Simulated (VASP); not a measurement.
# AlN (Cmc2_1) in VASP: a series of runs, part 3 of 3

VASP 6.6.1.

### Step 6. Band structure, PBE

This run uses another cell than the first one, of 10.51 Å³/atom, 1.133 times its volume.

Input file INCAR:

```
SYSTEM = AlN
PREC = Accurate ; ENCUT = 520
EDIFF = 1E-6 ; ISMEAR = 0
SIGMA = 0.02 ; LREAL = .FALSE.
LASPH = .TRUE. ; NELM = 100
ALGO = Normal ; ISIF = 2
LWAVE = .FALSE. ; LCHARG = .FALSE.
GGA = PE ; NBANDS = 26
KPAR = 8
```

Input file KPOINTS:

```
regular mesh
0
G
  8 5 5
  0 0 0
```

Input file POSCAR:

```
AlN                                     
1.0
    3.0865822896      0.0000000000      0.0000000000
    0.0000000000      5.0002633091      0.0000000000
    0.0000000000      0.0000000000      5.4468370301
  Al              N             
     4     4
Direct
     0.0000000000000000    0.0016886125632907    0.3340862924413636
     0.5000000000000000    0.0016886125632907    0.8340862924413636
     0.5000000000000000    0.5016886125632907    0.1659137075586365
     0.0000000000000000    0.5016886125632907    0.6659137075586364
     0.0000000000000000    0.6203113874367092    0.3349264424912169
     0.5000000000000000    0.6203113874367092    0.8349264424912168
     0.5000000000000000    0.1203113874367091    0.1650735575087831
     0.0000000000000000    0.1203113874367091    0.6650735575087832
```

Input file KPOINTS_OPT:

```
path GXSYGZURTZ,YT,UX,SR
20
line-mode
reciprocal
 0.0000000000  0.0000000000  0.0000000000  G
 0.5000000000  0.0000000000  0.0000000000  X

 0.5000000000  0.0000000000  0.0000000000  X
 0.5000000000  0.5000000000  0.0000000000  S

 0.5000000000  0.5000000000  0.0000000000  S
 0.0000000000  0.5000000000  0.0000000000  Y

 0.0000000000  0.5000000000  0.0000000000  Y
 0.0000000000  0.0000000000  0.0000000000  G

 0.0000000000  0.0000000000  0.0000000000  G
 0.0000000000  0.0000000000  0.5000000000  Z

 0.0000000000  0.0000000000  0.5000000000  Z
 0.5000000000  0.0000000000  0.5000000000  U

 0.5000000000  0.0000000000  0.5000000000  U
 0.5000000000  0.5000000000  0.5000000000  R

 0.5000000000  0.5000000000  0.5000000000  R
 0.0000000000  0.5000000000  0.5000000000  T

 0.0000000000  0.5000000000  0.5000000000  T
 0.0000000000  0.0000000000  0.5000000000  Z

 0.0000000000  0.5000000000  0.0000000000  Y
 0.0000000000  0.5000000000  0.5000000000  T

 0.5000000000  0.0000000000  0.5000000000  U
 0.5000000000  0.0000000000  0.0000000000  X

 0.5000000000  0.5000000000  0.0000000000  S
 0.5000000000  0.5000000000  0.5000000000  R
```

Potentials or basis: VASP PAW PBE potentials, release 64 (Al, N).

Run with:

```bash
$ cat potpaw_PBE.64/Al/POTCAR potpaw_PBE.64/N/POTCAR > POTCAR
$ mpirun -np 8 vasp_std > vasp.out
```

Wall time 64 s (8 MPI ranks of Intel Xeon Platinum 8488C (Sapphire Rapids), shared host); peak memory 0.29 GiB.

It converged, with:

- Free energy: -59.5418 eV
- Pressure: 2.3 GPa
- Largest force: 0.008 eV/Å
- Band gap on the k mesh: 4.16 eV
- Band gap along the path: 4.16 eV

Forces in eV/Å, atoms in the order of the input:
```
Al   0.000  0.002 -0.008
Al   0.000  0.002 -0.008
Al   0.000  0.002  0.008
Al   0.000  0.002  0.008
N    0.000 -0.002  0.001
N    0.000 -0.002  0.001
N    0.000 -0.002 -0.001
N    0.000 -0.002 -0.001
```

Stress tensor (GPa, compression positive):
```
4.84 0.00 0.00
0.00 1.98 0.00
0.00 0.00 0.09
```

Levels at the corners of the path, in eV from the valence-band top:
| point | band 14 | band 15 | band 16 | band 17 | band 18 | band 19 |
| --- | --- | --- | --- | --- | --- | --- |
| Γ | -0.26 | -0.13 | 0.00 | 4.16 | 5.86 | 5.98 |
| X | -1.81 | -1.42 | -1.42 | 5.70 | 5.70 | 7.75 |
| X | -1.81 | -1.42 | -1.42 | 5.70 | 5.70 | 7.75 |
| S | -0.96 | -0.96 | -0.96 | 6.58 | 6.58 | 6.58 |
| S | -0.96 | -0.96 | -0.96 | 6.58 | 6.58 | 6.58 |
| Y | -0.60 | -0.45 | -0.45 | 5.32 | 5.32 | 6.42 |
| Y | -0.60 | -0.45 | -0.45 | 5.32 | 5.32 | 6.42 |
| Γ | -0.26 | -0.13 | 0.00 | 4.16 | 5.86 | 5.98 |
| Γ | -0.26 | -0.13 | 0.00 | 4.16 | 5.86 | 5.98 |
| Z | -0.45 | -0.31 | -0.31 | 6.20 | 6.20 | 7.70 |
| Z | -0.45 | -0.31 | -0.31 | 6.20 | 6.20 | 7.70 |
| U | -1.73 | -0.73 | -0.73 | 5.73 | 5.73 | 5.75 |
| U | -1.73 | -0.73 | -0.73 | 5.73 | 5.73 | 5.75 |
| R | -1.35 | -1.35 | -1.35 | 5.28 | 5.28 | 5.28 |
| R | -1.35 | -1.35 | -1.35 | 5.28 | 5.28 | 5.28 |
| T | -0.91 | -0.91 | -0.91 | 6.54 | 6.54 | 6.54 |
| T | -0.91 | -0.91 | -0.91 | 6.54 | 6.54 | 6.54 |
| Z | -0.45 | -0.31 | -0.31 | 6.20 | 6.20 | 7.70 |
| Y | -0.60 | -0.45 | -0.45 | 5.32 | 5.32 | 6.42 |
| T | -0.91 | -0.91 | -0.91 | 6.54 | 6.54 | 6.54 |
| U | -1.73 | -0.73 | -0.73 | 5.73 | 5.73 | 5.75 |
| X | -1.81 | -1.42 | -1.42 | 5.70 | 5.70 | 7.75 |
| S | -0.96 | -0.96 | -0.96 | 6.58 | 6.58 | 6.58 |
| R | -1.35 | -1.35 | -1.35 | 5.28 | 5.28 | 5.28 |

### Step 7. Band structure, PBE, non-collinear spin, zero start, spin-orbit coupling

This run uses another cell than the first one, of 10.51 Å³/atom, 1.133 times its volume.

INCAR: that of step 6 with these lines changed.

```diff
@@ -7,3 +7,5 @@
 LWAVE = .FALSE. ; LCHARG = .FALSE.
-GGA = PE ; NBANDS = 26
+MAGMOM = 0 0 0 0 0 0 0 0 0 0 0 0 0 0 0 0 0 0 0 0 0 0 0 0 ; LORBIT = 11
+LSORBIT = .TRUE. ; GGA_COMPAT = .FALSE.
+GGA = PE ; NBANDS = 50
 KPAR = 8
```

KPOINTS is that of step 6.

POSCAR is that of step 6.

KPOINTS_OPT is that of step 6.

Run with:

```bash
$ cat potpaw_PBE.64/Al/POTCAR potpaw_PBE.64/N/POTCAR > POTCAR
$ mpirun -np 8 vasp_ncl > vasp.out
```

Wall time 4.9 min (8 MPI ranks of Intel Xeon Platinum 8488C (Sapphire Rapids), shared host); peak memory 0.89 GiB.

The run converged. Its results:

```
Free energy                                           : -59.5421 eV
Pressure                                              : 2.3 GPa
Largest force                                         : 0.008 eV/Å
Net moment                                            : 0.00 μB per cell
Valence electrons inside the program's atomic spheres : Al 0.81; N 3.86
```

Forces on the atoms (eV/Å):
```
Al   0.000  0.002 -0.008
Al   0.000  0.002 -0.008
Al   0.000  0.002  0.008
Al   0.000  0.002  0.008
N    0.000 -0.002  0.001
N    0.000 -0.002  0.001
N    0.000 -0.002 -0.001
N    0.000 -0.002 -0.001
```

Stress tensor (GPa, compression positive):
```
4.84 0.00 0.00
0.00 1.98 0.00
0.00 0.00 0.09
```

Moments on the atoms (μB; x, y, z):
```
Al  0.00 0.00 0.00
Al  0.00 0.00 0.00
Al  0.00 0.00 0.00
Al  0.00 0.00 0.00
N   0.00 0.00 0.00
N   0.00 0.00 0.00
N   0.00 0.00 0.00
N   0.00 0.00 0.00
```

### Step 8. Summary

| level | potentials or basis | spin | cell | gap on the mesh (eV) | pressure (GPa) | moment (μB) | largest force (eV/Å) |
| --- | --- | --- | --- | --- | --- | --- | --- |
| LDA | VASP PAW LDA potentials, release 64 (Al, N) | off | Cmc2_1, 10.37 Å³/atom | 4.37 | -2.5 | - | 0.01 |
| PBE | VASP PAW PBE potentials, release 64 (Al, N) | off | Cmc2_1, 10.66 Å³/atom | 4.08 | -0.4 | - | - |
| PBE | VASP PAW PBE potentials, release 64 (Al, N) | non-collinear, zero start, SOC | Cmc2_1, 10.66 Å³/atom | - | -0.4 | 0.00 | - |
| PBE | VASP PAW PBE potentials, release 64 (Al, N) | off | Cmc2_1, 10.51 Å³/atom | 4.16 | 2.3 | - | 0.01 |
| PBE | VASP PAW PBE potentials, release 64 (Al, N) | non-collinear, zero start, SOC | Cmc2_1, 10.51 Å³/atom | - | 2.3 | 0.00 | 0.01 |

Alike in all rows: task band structure; k mesh 8 × 5 × 5; cutoff (eV) 520; smearing gaussian 0.02 eV.

Total energies depend on the potentials used, so only differences within one code and one set of settings carry meaning.
